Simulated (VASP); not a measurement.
# GW-BSE spectrum of CaO (Lime), part 3 of 4

Wanted: the lowest vertical excitons of CaO (Lime) and its absorption. The cell is of the rock-salt type, one of the forms listed for this formula. The start is a cell from a database of measured crystal structures.

VASP 6.6.1, plane waves and PAW; the level of theory is named at each step.

So far, quasiparticle gap on the mesh (eV): step 4 (G0W0) 5.76.

### Step 5. BSE, Tamm-Dancoff

This step: BSE on G0W0 on PBE; plane waves and PAW (Ca_sv_GW, O_GW) (VASP 6.6.1).

The Bethe-Salpeter equation adds the screened attraction of electron and hole to the quasiparticle pairs; ANTIRES = 0 leaves out the coupling to antiresonant pairs.

File INCAR:

```
SYSTEM = CaO
PREC = Accurate
ENCUT = 440
ISMEAR = 0
SIGMA = 0.01
LREAL = .FALSE.
GGA = PE
NBANDS = 64
ALGO = BSE
NBANDSO = 3
NBANDSV = 4
OMEGAMAX = 25
NEDOS = 1000
CSHIFT = 0.1
PRECFOCK = Fast
LWAVE = .FALSE.
LCHARG = .FALSE.
ENCUTGW = 100
ANTIRES = 0
```

File POSCAR:

```
CaO
1.0
    0.0000000000      2.4065000000      2.4065000000
    2.4065000000      0.0000000000      2.4065000000
    2.4065000000      2.4065000000      0.0000000000
Ca O
1 1
Direct
    0.0000000000      0.0000000000      0.0000000000
    0.5000000000      0.5000000000      0.5000000000
```

File KPOINTS:

```
Automatic mesh
0
Gamma
10 10 10
0 0 0
```

Potentials, in the order of the species: Ca_sv_GW and O_GW (PBE family, release 64).

Launch:

```console
mpirun -np 8 vasp_std
```

Log:

```text
[banner, memory and clock lines left out]
running    8 mpi-ranks, on    1 nodes
 distrk:  each k-point on    8 cores,    1 groups
 distr:  one band on    1 cores,    8 groups

 POSCAR found type information on POSCAR CaO
 POSCAR found :  2 types and       2 ions
|                                                                             |
|           W    W    AA    RRRRR   N    N  II  N    N   GGGG   !!!           |
|           W    W   A  A   R    R  NN   N  II  NN   N  G    G  !!!           |
|           W    W  A    A  R    R  N N  N  II  N N  N  G       !!!           |
|           W WW W  AAAAAA  RRRRR   N  N N  II  N  N N  G  GGG   !            |
|           WW  WW  A    A  R   R   N   NN  II  N   NN  G    G                |
|           W    W  A    A  R    R  N    N  II  N    N   GGGG   !!!           |
|                                                                             |
|     For optimal performance we recommend to set                             |
|       NCORE = 2 up to number-of-cores-per-socket                            |
|     NCORE specifies how many cores store one orbital (NPAR=cpu/NCORE).      |
|     This setting can greatly improve the performance of VASP for DFT.       |
|     The default, NCORE=1 might be grossly inefficient on modern             |
|     multi-core architectures or massively parallel machines. Do your [...]  |
|     Unfortunately you need to use the default for GW and RPA                |
|     calculations (for HF NCORE is supported but not extensively tested      |
|     yet).                                                                   |
|                                                                             |

|                                                                             |
|           W    W    AA    RRRRR   N    N  II  N    N   GGGG   !!!           |
|           W    W   A  A   R    R  NN   N  II  NN   N  G    G  !!!           |
|           W    W  A    A  R    R  N N  N  II  N N  N  G       !!!           |
|           W WW W  AAAAAA  RRRRR   N  N N  II  N  N N  G  GGG   !            |
|           WW  WW  A    A  R   R   N   NN  II  N   NN  G    G                |
|           W    W  A    A  R    R  N    N  II  N    N   GGGG   !!!           |
|                                                                             |
|     The default for ENCUTGWSOFT is different in this version of VASP.       |
|     please manually set ENCUTGWSOFT =100 in the INCAR file.                 |
|                                                                             |

 LDA part: xc-table for (Slater+PW92), standard interpolation
 found WAVECAR, reading the header
 POSCAR, INCAR and KPOINTS ok, starting setup
 FFT: planning ... GRIDC
 FFT: planning ... GRID_SOFT
 FFT: planning ... GRID
 reading WAVECAR
 the WAVECAR file was read successfully
 initial charge from wavefunction
 available memory per node:     45.98 GB, setting MAXMEM to     47085

 The Fermi energy was updated, please check that it is located mid-gap
 values below the HOMO (VB) or above the LUMO (CB) will cause erroneous energies
 E-fermi :   6.7607

 the WAVEDER file was read successfully
 responsefunction array rank=      72

 min. memory requirement per mpi rank    291.1 MB, per node   2328.8 MB

 Doing            0  frequencies on each core in blocks of            0
 Found all WFULLXXXX.tmp files
 reading now WFULL0001.tmp
 reading now WFULL0002.tmp
 reading now WFULL0003.tmp
 reading now WFULL0004.tmp
 reading now WFULL0005.tmp
 reading now WFULL0006.tmp
 reading now WFULL0007.tmp
 reading now WFULL0008.tmp
 reading now WFULL0009.tmp
 reading now WFULL0010.tmp
 reading now WFULL0011.tmp
 reading now WFULL0012.tmp
 reading now WFULL0013.tmp
 reading now WFULL0014.tmp
 reading now WFULL0015.tmp
 reading now WFULL0016.tmp
 reading now WFULL0017.tmp
 reading now WFULL0018.tmp
 reading now WFULL0019.tmp
 reading now WFULL0020.tmp
 reading now WFULL0021.tmp
 reading now WFULL0022.tmp
 reading now WFULL0023.tmp
 reading now WFULL0024.tmp
 reading now WFULL0025.tmp
 reading now WFULL0026.tmp
 reading now WFULL0027.tmp
 reading now WFULL0028.tmp
 reading now WFULL0029.tmp
 reading now WFULL0030.tmp
 reading now WFULL0031.tmp
 reading now WFULL0032.tmp
 reading now WFULL0033.tmp
 reading now WFULL0034.tmp
 reading now WFULL0035.tmp
 reading now WFULL0036.tmp
 reading now WFULL0037.tmp
 reading now WFULL0038.tmp
 reading now WFULL0039.tmp
 reading now WFULL0040.tmp
 reading now WFULL0041.tmp
 reading now WFULL0042.tmp
 reading now WFULL0043.tmp
 reading now WFULL0044.tmp
 reading now WFULL0045.tmp
 reading now WFULL0046.tmp
 reading now WFULL0047.tmp
 parallelization over k-points
 Using distributed matrix
 Using distributed eigensolver
 allocating two-electron 4 orbital integral table    3    4    3    4
 BSE setting up matrix
 available memory per node:     45.53 GB, setting MAXMEM to     46618
 Calculate matrix elements of the BSE Hamiltonian:
 Workload is divided into blocks of two-electron 4 orbital integrals computed in
  parallel.
 Each block/integral has dimensions  of (   3,   4,   3,   4) orbitals
 Total number of blocks/integrals:               500500
 Number of spins:                                     1
 Number of kpoints:                                1000
 Spin channel:                                        1
  Number of blocks of unoccupied bands:               1
  Number of blocks of occupied bands:                 1
 Number of rows/columns of blocks:                 1000

                                                        Time (sec)
               Integrals                 Ranks       Real         CPU
  [         1 -       8000/    500500]     8         2.65        0.00
  [      8001 -      16000/    500500]     8         5.25        0.00
  [     16001 -      24000/    500500]     8         7.73        0.00
  [     24001 -      32000/    500500]     8        10.32        0.00
  [     32001 -      40000/    500500]     8        12.79        0.00
  [     40001 -      48000/    500500]     8        14.46        0.00
  [     48001 -      56000/    500500]     8        15.87        0.00
  [     56001 -      64000/    500500]     8        17.48        0.00
  [     64001 -      72000/    500500]     8        18.85        0.00
  [     72001 -      80000/    500500]     8        20.16        0.00
  [     80001 -      88000/    500500]     8        21.47        0.00
  [     88001 -      96000/    500500]     8        22.76        0.00
  [     96001 -     104000/    500500]     8        24.06        0.00
  [    104001 -     112000/    500500]     8        25.37        0.00
  [    112001 -     120000/    500500]     8        26.68        0.00
  [    120001 -     128000/    500500]     8        28.00        0.00
  [    128001 -     136000/    500500]     8        29.32        0.00
  [    136001 -     144000/    500500]     8        30.64        0.00
  [    144001 -     152000/    500500]     8        31.99        0.00
  [    152001 -     160000/    500500]     8        33.30        0.00
  [    160001 -     168000/    500500]     8        34.64        0.00
  [    168001 -     176000/    500500]     8        36.01        0.00
  [    176001 -     184000/    500500]     8        37.32        0.00
  [    184001 -     192000/    500500]     8        38.62        0.00
  [    192001 -     200000/    500500]     8        39.95        0.00
  [    200001 -     208000/    500500]     8        41.28        0.00
  [    208001 -     216000/    500500]     8        42.68        0.00
  [    216001 -     224000/    500500]     8        44.22        0.00
  [    224001 -     232000/    500500]     8        45.97        0.00
  [    232001 -     240000/    500500]     8        47.72        0.00
  [    240001 -     248000/    500500]     8        49.44        0.00
  [    248001 -     256000/    500500]     8        51.10        0.00
  [    256001 -     264000/    500500]     8        52.69        0.00
  [    264001 -     272000/    500500]     8        54.28        0.00
  [    272001 -     280000/    500500]     8        55.75        0.00
  [    280001 -     288000/    500500]     8        57.19        0.00
  [    288001 -     296000/    500500]     8        58.64        0.00
  [    296001 -     304000/    500500]     8        60.02        0.00
  [    304001 -     312000/    500500]     8        61.46        0.00
  [    312001 -     320000/    500500]     8        62.84        0.00
  [    320001 -     328000/    500500]     8        64.37        0.00
  [    328001 -     336000/    500500]     8        65.80        0.00
  [    336001 -     344000/    500500]     8        67.81        0.00
  [    344001 -     352000/    500500]     8        69.54        0.00
  [    352001 -     360000/    500500]     8        71.20        0.00
  [    360001 -     368000/    500500]     8        73.05        0.00
  [    368001 -     376000/    500500]     8        75.13        0.00
  [    376001 -     384000/    500500]     8        76.68        0.00
  [    384001 -     392000/    500500]     8        78.39        0.00
  [    392001 -     400000/    500500]     8        79.84        0.00
  [    400001 -     408000/    500500]     8        81.44        0.00
  [    408001 -     416000/    500500]     8        83.13        0.00
  [    416001 -     424000/    500500]     8        85.45        0.00
  [    424001 -     432000/    500500]     8        87.78        0.00
  [    432001 -     440000/    500500]     8        90.00        0.00
  [    440001 -     448000/    500500]     8        91.70        0.00
  [    448001 -     456000/    500500]     8        93.41        0.00
  [    456001 -     464000/    500500]     8        95.16        0.00
  [    464001 -     472000/    500500]     8        96.85        0.00
  [    472001 -     480000/    500500]     8        98.21        0.00
  [    480001 -     488000/    500500]     8        99.53        0.00
  [    488001 -     496000/    500500]     8       101.09        0.00
  [    496001 -     500000/    500500]     8       101.77        0.00
  [    500001 -     500500/    500500]     8       101.94        0.00

 BSE redistributing all elements
 BSE diagonalizing matrix PDSYEVX_ZHEEVX_DESC
 BSE calculating oscillator strength
```

Run time: 6.2 min. Hardware: 8 MPI ranks of Intel Xeon 6975P-C (Granite Rapids), shared host; peak memory 9.8 GiB; 49 min of CPU time.

From OUTCAR (step 5):

```text
   NELECT =      16.0000    total number of electrons

 E-fermi :   6.7607

[... 8 parts as in an earlier step ...]

[... 2 further parts left out ...]
```

This step gave:

| Quantity | Value |
| --- | --- |
| lowest excitation | 5.672 eV |
| direct gap less the lowest excitation | 0.4212 eV |

The imaginary dielectric function, xx has structure finer than the step of the table below, so its rows give means over 1 eV, whole bins alone (the curve runs from 0 to 25 eV). Peaks (eV: height): 5.8: 7.06, 6.2: 6.64, 7.2: 5.51, 7.9: 3.54, 8.3: 4.17, 9.6: 3.44, 11.4: 2.96.

From 3 filled and 4 empty bands alone, without any pair above OMEGAMAX = 25 eV, so strength is missing wherever others contribute; lines are broadened by CSHIFT, which also makes the tail under the first line. The imaginary dielectric function, xx by photon energy; means over each step:

photon energy (eV), imaginary dielectric function, xx and a bar:
```
        1       0.01 
        2       0.02 
        3       0.03 
        4       0.07 
        5       0.39 ##
        6       4.63 ##############################
        7       3.44 ######################
        8       3.05 ####################
        9       2.35 ###############
       10       2.22 ##############
       11       2.04 #############
       12       2.18 ##############
       13       0.64 ####
       14       0.14 #
       15       0.03 
       16       0.02 
       17       0.01 
       18       0.01 
       19       0.01 
       20       0.01 
       21       0.00 
       22       0.00 
       23       0.00 
       24       0.00
```

Some of the lowest 40 states alone, with states under 2.5 meV apart joined, scaled to the strongest line shown. Lines of the exciton spectrum (strongest = 100):

```csv
position (eV),lines merged,oscillator strength
5.672,3,39
5.745,3,0.0
5.750,3,100
5.988,3,0.0
5.990,3,57
6.044,6,0.0
6.162,3,89
6.210,3,0.0
6.214,3,20
6.277,3,0.0
6.280,2,0.0
6.282,1,0.0
```

The lowest excitation lies at 5.672 eV, -421 meV against the direct gap of these orbitals. No second mesh in this session tests these energies, peaks and heights.

### Going back to the frequency grid

The run discussed here is shown in an earlier part, not in this one.

The frequency grid of the G0W0 run drew no warning, which doesn't mean that it is fine enough. The input set NOMEGA = 48 and nothing else about the grid, which reaches 321 eV with a spacing of 1.20 eV near 10 eV. Unless CSHIFT is set, fewer frequencies also mean a wider broadening of the response, and a wide broadening shifts the quasiparticle levels.

The rerun takes more frequencies, sets the end of the grid's dense part (OMEGAMAX), and fixes CSHIFT so that grid and broadening can be tested one at a time. After a fresh ground state and empty bands, the GW step runs with these changes:

```diff
-NOMEGA = 48
+NOMEGA = 384
+MAXMEM = 1400
+OMEGAMAX = 30
+CSHIFT = 0.2
```

MAXMEM only caps each rank's memory. All runs of the test:

| run | NOMEGA | OMEGAMAX (eV) | CSHIFT (eV) | spacing near 10 eV (eV) | gap (eV) | wall time |
| --- | --- | --- | --- | --- | --- | --- |
| first run | 48 | default | default | 1.20 | 5.760 | 5.8 min |
| the same again | 48 | default | default | 1.20 | 5.760 | 8.3 min |
| test | 192 | 30 | 0.4 | 0.30 | 5.734 | 9.7 min |
| test | 192 | 30 | 0.2 | 0.30 | 5.723 | 24 min |
| rerun | 384 | 30 | 0.2 | 0.15 | 5.722 | 14 min |

Doubling the grid from 192 to 384 points moves the gap by 1 meV. Halving the broadening from 0.4 to 0.2 eV moves it by 11 meV. So the frequency integration is now good to about 0.02 eV. The first run was on 8 MPI ranks of Intel Xeon 6975P-C (Granite Rapids), shared host. The new runs used another build of VASP 6.6.1, on 16 MPI ranks of AMD EPYC (Zen 4) in a virtual machine, shared host.

The Bethe-Salpeter steps read the quasiparticle levels and the screening, so they were run again on the new ones:

| step | lowest excitation, first (eV) | rerun (eV) | below the direct gap, first (eV) | below it, rerun (eV) | wall time |
| --- | --- | --- | --- | --- | --- |
| BSE, Tamm-Dancoff | 5.672 | 5.634 | 0.421 | 0.421 | 6.2 min → 7.3 min |

The quasiparticle gap on this mesh is 5.72 eV, not 5.76 eV: the first grid put it 0.04 eV too high. Anything else that rests on VASP's first quasiparticle levels still carries the first grid's error. Convergence in the bands, the response cutoff and the k mesh is a separate matter, which this test doesn't settle.

(Part 3 of 4 ends here.)

[Lines on the potential files, build, host, timing and source positions are cut from VASP's logs without a mark.]

[Logs are printed without paths, hosts, clocks, repeated set-up lines and the standing remarks that a program may print on its own settings, such as how far it seeks lower states.]

[Hosts, paths, dates, database ids (printed as entryN), source tags and the programs' standing remarks are cut or masked in the printed files.]

[Pressures printed for these runs are not shown converged in the cutoff: they can be off by several GPa and have the wrong sign.]
